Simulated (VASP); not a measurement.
# NaMg2Si2 (P6/mmm) in VASP: further runs

Runs on NaMg2Si2. Level: PBE. Tasks: single point, relaxation of cell and atoms.

All numbers are computed with VASP 6.6.1; they aren't measurements. Logs are shortened: lines on timing, memory, paths and dates and some standing lists are left out, and cuts for length are marked.

## (1) The cell of the first run

Symmetry: P6/mmm, No. 191, hexagonal system. Conventional cell: a = 4.818 Å, b = 4.818 Å, c = 4.553 Å, α = 90.00°, β = 90.00°, γ = 120.00°. Within 3.7 Å of Na (site symmetry 6/mmm) lie 6 Mg at 2.78 Å and 12 Si at 3.59 Å. Mg (site symmetry -6m2) has 2 Si at 2.28 Å and 3 Mg at 2.78 Å and 3 Na at 2.78 Å within 3.0 Å. Within 3.0 Å of Si (site symmetry -6m2) lie 2 Mg at 2.28 Å and 3 Si at 2.78 Å.

The cell was built from a structure type or drawn by symmetry, and may not be a known phase.

## (2) Single point, PBE

INCAR

```
PREC = Accurate
ENCUT = 520
EDIFF = 1E-6
ISMEAR = 0
SIGMA = 0.1
LREAL = False
LASPH = True
NELM = 80
ALGO = Normal
ISIF = 2
LWAVE = False
LCHARG = True
GGA = PE
LELF = True
LVHAR = True
NBANDS = 18
```

KPOINTS

```
regular mesh
0
Gamma
  6 6 4
```

POSCAR

```
NaMg2Si2
1.0
    4.8184381900      0.0000000000      0.0000000000
   -2.4092191000      4.1728898800      0.0000000000
    0.0000000000      0.0000000000      4.5525902200
Na Mg Si
1 2 2
Direct
    0.0000000000      0.0000000000      0.5000000000
    0.3333333300      0.6666666700      0.5000000000
    0.6666666700      0.3333333300      0.5000000000
    0.3333333300      0.6666666700      0.0000000000
    0.6666666700      0.3333333300      0.0000000000
```

Potentials or basis: VASP PAW PBE potentials, release 64 (Na_pv, Mg, Si).

Started as:

```console
> cat potpaw_PBE.64/Na_pv/POTCAR potpaw_PBE.64/Mg/POTCAR potpaw_PBE.64/Si/POTCAR > POTCAR
> mpirun -np 1 vasp_std > vasp.out
```

OUTCAR:

```text
PREC = Accurate
   ENCUT = 520
   EDIFF = 1E-6
   ISMEAR = 0
   LREAL = False
   LASPH = True
   NELM = 80
   ISIF = 2
   GGA = PE

 ion  position               nearest neighbor table
   1  0.000  0.000  0.500-   2 2.78   3 2.78   3 2.78   2 2.78   3 2.78   2 2.78
   2  0.333  0.667  0.500-   4 2.28   4 2.28   3 2.78   3 2.78   1 2.78   1 2.78   1 2.78   3 2.78

   3  0.667  0.333  0.500-   5 2.28   5 2.28   2 2.78   2 2.78   1 2.78   1 2.78   1 2.78   2 2.78

   4  0.333  0.667  0.000-   2 2.28   2 2.28   5 2.78   5 2.78   5 2.78
   5  0.667  0.333  0.000-   3 2.28   3 2.28   4 2.78   4 2.78   4 2.78

  LATTYP: Found a hexagonal cell.
 ALAT       =     4.8184381900
 C/A-ratio  =     0.9448269419

  Lattice vectors:

 A1 = (   4.8184381900,   0.0000000000,   0.0000000000)
 A2 = (  -2.4092191000,   4.1728898800,   0.0000000000)
 A3 = (   0.0000000000,   0.0000000000,   4.5525902200)

Analysis of symmetry for initial positions (statically):
=====================================================================
 Subroutine PRICEL returns:
 Original cell was already a primitive cell.

 Routine SETGRP: Setting up the symmetry group for a
 hexagonal supercell.

 Subroutine GETGRP returns: Found 24 space group operations
 (whereof 24 operations were pure point group operations)
 out of a pool of 24 trial point group operations.

The static configuration has the point symmetry D_6h.

Analysis of symmetry for dynamics (positions and initial velocities):
=====================================================================
 Subroutine PRICEL returns:
 Original cell was already a primitive cell.

 Routine SETGRP: Setting up the symmetry group for a
 hexagonal supercell.

 Subroutine GETGRP returns: Found 24 space group operations
 (whereof 24 operations were pure point group operations)
 out of a pool of 24 trial point group operations.

The dynamic configuration has the point symmetry D_6h.

 Subroutine INISYM returns: Found 24 space group operations
 (whereof 24 operations are pure point group operations),
 and found     1 'primitive' translations

----------------------------------------------------------------------------------------

                                     Primitive cell

  volume of cell :      91.5381

  direct lattice vectors                    reciprocal lattice vectors
     4.818438190  0.000000000  0.000000000     0.207536127  0.119821039  0.000000000
    -2.409219100  4.172889880  0.000000000     0.000000000  0.239642077  0.000000000
     0.000000000  0.000000000  4.552590220     0.000000000  0.000000000  0.219655175

  length of vectors
     4.818438190  4.818438193  4.552590220     0.239642078  0.239642077  0.219655175

  position of ions in fractional coordinates (direct lattice)
     0.000000000  0.000000000  0.500000000
     0.333333330  0.666666670  0.500000000
     0.666666670  0.333333330  0.500000000
     0.333333330  0.666666670  0.000000000
     0.666666670  0.333333330  0.000000000

  ion indices of the primitive-cell ions
   primitive index   ion index
                 1           1
                 2           2
                 3           3
                 4           4
                 5           5

----------------------------------------------------------------------------------------

 KPOINTS: regular mesh

Automatic generation of k-mesh.
 Grid dimensions read from file:
 generate k-points for:    6    6    4

 Generating k-lattice:

  Cartesian coordinates                     Fractional coordinates (reciprocal lattice)
     0.034589354  0.019970173  0.000000000     0.166666667  0.000000000  0.000000000
     0.000000000  0.039940346  0.000000000     0.000000000  0.166666667  0.000000000
     0.000000000  0.000000000  0.054913794     0.000000000  0.000000000  0.250000000

  Length of vectors
     0.039940346  0.039940346  0.054913794

  Shift w.r.t. Gamma in fractional coordinates (k-lattice)
     0.000000000  0.000000000  0.000000000

 Subroutine IBZKPT returns following result:
 ===========================================

 Found     21 irreducible k-points:

 Following reciprocal coordinates:
            Coordinates               Weight
  0.000000  0.000000  0.000000      1.000000
  0.166667  0.000000  0.000000      6.000000
  0.333333  0.000000  0.000000      6.000000
  0.500000  0.000000  0.000000      3.000000
  0.166667  0.166667  0.000000      6.000000
  0.333333  0.166667  0.000000     12.000000
[... 13 lines left out ...]
  0.333333  0.166667  0.500000     12.000000
  0.333333  0.333333  0.500000      2.000000
   k-points           NKPTS =     21   k-points in BZ     NKDIM =     21   number of bands    NBANDS=     18
   number of dos      NEDOS =    301   number of ions     NIONS =      5
   total plane-waves  NPLWV =  46656
   dimension x,y,z NGX =    36 NGY =   36 NGZ =   36
   dimension x,y,z NGXF=    72 NGYF=   72 NGZF=   72
   ions per type =               1   2   2
   NGX,Y,Z   is equivalent  to a cutoff of  12.42, 12.42, 13.15 a.u.
   NGXF,Y,Z  is equivalent  to a cutoff of  24.84, 24.84, 26.29 a.u.
 SYSTEM =  unknown system
   PREC   = accura    normal or accurate (medium, high low for compatibility)
   ISTART =      0    job   : 0-new  1-cont  2-samecut
   ICHARG =      2    charge: 1-file 2-atom 10-const
   ISPIN  =      1    spin polarized calculation?
   LNONCOLLINEAR =      F non collinear calculations
   LSORBIT =      F    spin-orbit coupling
   LASPH  =      T    aspherical Exc in radial PAW
   ENCUT  =  520.0 eV  38.22 Ry    6.18 a.u.   8.96  8.96  8.46*2*pi/ulx,y,z
   NELM   =     80;   NELMIN=  2; NELMDL= -5     # of ELM steps
   EDIFF  = 0.1E-05   stopping-criterion for ELM
   LREAL  =      F    real-space projection
[... 7 lines left out ...]
   TEBEG  =    0.0;   TEEND  =   0.0 temperature during run
   PSTRESS=    0.0 pullay stress
   NELECT =      19.0000    total number of electrons
   NUPDOWN=      -1.0000    fix difference up-down
   EMIN   =  10.00;   EMAX   =-10.00  energy-range for DOS
   EFERMI =   0.00;   METHOD = LEGACY
   ISMEAR =     0;   SIGMA  =   0.10  broadening in eV -4-tet -1-fermi 0-gaus
   EFERMI_NEDOS =   21; number of points for ismear=-14 and -15
   IALGO  =     38    algorithm
   IMIX   =      4    mixing-type and parameters
     AMIX     =   0.40;   BMIX     =  1.00
     AMIX_MAG =   1.60;   BMIX_MAG =  1.00
  volume/ion in A,a.u.               =      18.31       123.55
  Fermi-wavevector in a.u.,A,eV,Ry     =   0.969301  1.831714 12.783285  0.939545
  Thomas-Fermi vector in A             =   2.099342
   LORBIT       =      0    0 simple, 1 ext, 2 COOP (PROOUT), +10 PAW based schemes
   GGA     = PE    functional components
   LHFCALC =     F    Hartree Fock is set to
   AEXX    =    0.0000 exact exchange contribution
   IVDW    =     0    specifies the selected vdW correction
   LEPSILON=     F    determine dielectric tensor
   LRPA    =     F    only Hartree local field effects (RPA)
 non-spin polarized calculation
 Gauss-broadening in eV      SIGMA  =   0.10
  energy-cutoff  :      520.00
  volume of cell :       91.54
 maximum number of plane-waves:      2481
 NGX is ok and might be reduce to    36
   NGX = 17   NGY = 17   NGZ = 17

 number of electron      18.9999991 magnetization

 Free energy of the ion-electron system (eV)
  ---------------------------------------------------
  ext. energy  EPLUGINS =         0.00000000
  ---------------------------------------------------
  free energy    TOTEN  =       -10.40339258 eV

  energy without entropy =      -10.38900629  energy(sigma->0) =      -10.39619944

 E-fermi :   5.0342     XC(G=0):  -9.3361

 val. band max:        4.9938825237   @ k =   0.3333   0.1667   0.2500
 cond. band min:       5.0378328968   @ k =   0.0000   0.0000   0.0000
 fundamental gap:      0.0439503731
 Fermi energy:         5.0342475137

 k-point     1 :       0.0000    0.0000    0.0000
  band No.  band energies     occupation
      1     -19.9498      2.00000
      2     -19.9498      2.00000
      3     -19.8230      2.00000
      4      -5.5481      2.00000
      5       0.3119      2.00000
      6       1.4239      2.00000
[... 10 lines left out ...]
     17       9.7547      0.00000
     18      11.3313      0.00000

 k-point     2 :       0.1667    0.0000    0.0000
  band No.  band energies     occupation
      1     -19.9507      2.00000
      2     -19.9500      2.00000
      3     -19.8229      2.00000
      4      -5.3531      2.00000
      5      -0.7370      2.00000
      6       1.5870      2.00000
[... 10 lines left out ...]
     17       9.8250      0.00000
     18      11.2916      0.00000

 k-point     3 :       0.3333    0.0000    0.0000
  band No.  band energies     occupation
      1     -19.9523      2.00000
      2     -19.9502      2.00000
      3     -19.8228      2.00000
      4      -4.8052      2.00000
      5      -2.1751      2.00000
      6       1.4482      2.00000
[... 10 lines left out ...]
     17      10.7074      0.00000
     18      11.7717      0.00000

 k-point     4 :       0.5000    0.0000    0.0000
  band No.  band energies     occupation
      1     -19.9532      2.00000
      2     -19.9504      2.00000
      3     -19.8227      2.00000
      4      -4.2793      2.00000
      5      -3.0189      2.00000
      6       1.2901      2.00000
[... 10 lines left out ...]
     17       9.4068      0.00000
     18      10.7710      0.00000

 k-point     5 :       0.1667    0.1667    0.0000
  band No.  band energies     occupation
      1     -19.9517      2.00000
      2     -19.9503      2.00000
      3     -19.8228      2.00000
      4      -4.9771      2.00000
      5      -1.7824      2.00000
      6       1.1706      2.00000
[... 10 lines left out ...]
     17      11.1603      0.00000
     18      11.5460      0.00000

 k-point     6 :       0.3333    0.1667    0.0000
  band No.  band energies     occupation
      1     -19.9527      2.00000
      2     -19.9508      2.00000
      3     -19.8227      2.00000
      4      -4.3228      2.00000
      5      -2.8915      2.00000
      6       0.6338      2.00000
[... 10 lines left out ...]
     17      10.6575      0.00000
     18      11.6873      0.00000

 k-point     7 :       0.3333    0.3333    0.0000
  band No.  band energies     occupation
      1     -19.9520      2.00000
      2     -19.9520      2.00000
      3     -19.8227      2.00000
      4      -3.6366      2.00000
      5      -3.6366      2.00000
      6       0.1785      2.00000
[... 10 lines left out ...]
     17      12.2392      0.00000
     18      12.2392      0.00000

 k-point     8 :       0.0000    0.0000    0.2500
  band No.  band energies     occupation
      1     -19.9497      2.00000
      2     -19.9497      2.00000
      3     -19.8242      2.00000
      4      -5.2488      2.00000
      5      -0.5754      2.00000
      6       0.5321      2.00000
[... 10 lines left out ...]
     17       9.0016      0.00000
     18      12.4822      0.00000
[... 166 lines left out ...]
     17      10.5054      0.00000
     18      11.1303      0.00000

 k-point    17 :       0.3333    0.0000    0.5000
  band No.  band energies     occupation
      1     -19.9520      2.00000
      2     -19.9500      2.00000
      3     -19.8250      2.00000
      4      -4.1404      2.00000
      5      -1.5705      2.00000
      6      -0.9421      2.00000
[... 10 lines left out ...]
     17      11.3165      0.00000
     18      12.3092      0.00000

 k-point    18 :       0.5000    0.0000    0.5000
  band No.  band energies     occupation
      1     -19.9528      2.00000
      2     -19.9501      2.00000
      3     -19.8249      2.00000
      4      -3.6608      2.00000
      5      -2.3654      2.00000
      6      -0.3114      2.00000
[... 10 lines left out ...]
     17      11.8608      0.00000
     18      12.0487      0.00000

 k-point    19 :       0.1667    0.1667    0.5000
  band No.  band energies     occupation
      1     -19.9514      2.00000
      2     -19.9501      2.00000
      3     -19.8251      2.00000
      4      -4.2993      2.00000
      5      -1.2053      2.00000
      6      -1.1374      2.00000
[... 10 lines left out ...]
     17      11.2892      0.00000
     18      11.8965      0.00000

 k-point    20 :       0.3333    0.1667    0.5000
  band No.  band energies     occupation
      1     -19.9523      2.00000
      2     -19.9506      2.00000
      3     -19.8249      2.00000
      4      -3.6889      2.00000
      5      -2.2795      2.00000
      6      -0.3988      2.00000
[... 10 lines left out ...]
     17      11.5526      0.00000
     18      12.1946      0.00000

 k-point    21 :       0.3333    0.3333    0.5000
  band No.  band energies     occupation
      1     -19.9517      2.00000
      2     -19.9517      2.00000
      3     -19.8248      2.00000
      4      -3.0269      2.00000
      5      -3.0269      2.00000
      6       0.3333      2.00000
[... 10 lines left out ...]
     17      11.9324      0.00000
     18      11.9325      0.00000

------------------------ aborting loop because EDIFF is reached ----------------------------------------

  FORCE on cell =-STRESS in cart. coord.  units (eV):
  Direction    XX          YY          ZZ          XY          YZ          ZX
  --------------------------------------------------------------------------------------
  -------------------------------------------------------------------------------------
  Total        7.0361925      7.0361925     22.2394897     -0.0000000     -0.0000000     -0.0000000
  in kB      123.1534315    123.1534316    389.2544820     -0.0000001     -0.0000000     -0.0000000
  external PRESSURE =     211.8537817 kB  Pullay stress =       0.0000000 kB

 VOLUME and BASIS-vectors are now :
 -----------------------------------------------------------------------------
  energy-cutoff  :      520.00
  volume of cell :       91.54
      direct lattice vectors                 reciprocal lattice vectors
     4.818438190  0.000000000  0.000000000     0.207536127  0.119821039  0.000000000
    -2.409219100  4.172889880  0.000000000     0.000000000  0.239642077  0.000000000
     0.000000000  0.000000000  4.552590220     0.000000000  0.000000000  0.219655175

 POSITION                                       TOTAL-FORCE (eV/Angst)
 -----------------------------------------------------------------------------------
      0.00000      0.00000      2.27630         0.000000      0.000000      0.000000
     -0.00000      2.78193      2.27630         0.000000     -0.000000      0.000000
      2.40922      1.39096      2.27630         0.000000     -0.000000      0.000000
     -0.00000      2.78193      0.00000         0.000000     -0.000000     -0.000000
      2.40922      1.39096      0.00000        -0.000000      0.000000      0.000000
 -----------------------------------------------------------------------------------
    total drift:                                0.000000     -0.000000      0.000000

  FREE ENERGIE OF THE ION-ELECTRON SYSTEM (eV)
  ---------------------------------------------------
  free  energy   TOTEN  =       -10.4033925804 eV

  energy  without entropy=      -10.3890062915  energy(sigma->0) =      -10.39619944
```

Run time: 81 s. Hardware: 1 thread of AMD EPYC, shared host; peak memory 0.18 GiB.

What came out:

```yaml
Free_energy: -10.4034 eV
Pressure: 21.2 GPa
Band_gap_on_the_k_mesh: zero (an odd number of electrons rules out a gap without spin polarisation)
```

Stress tensor (GPa, compression positive):
```
12.32  0.00  0.00
 0.00 12.32  0.00
 0.00  0.00 38.93
```

Caveat: the cell stands under pressure.

(Part 1 of 2 ends here.)

The «fundamental gap» in VASP's log is the distance between the sampled levels on either side of the Fermi energy, which even a metal has on a finite mesh.
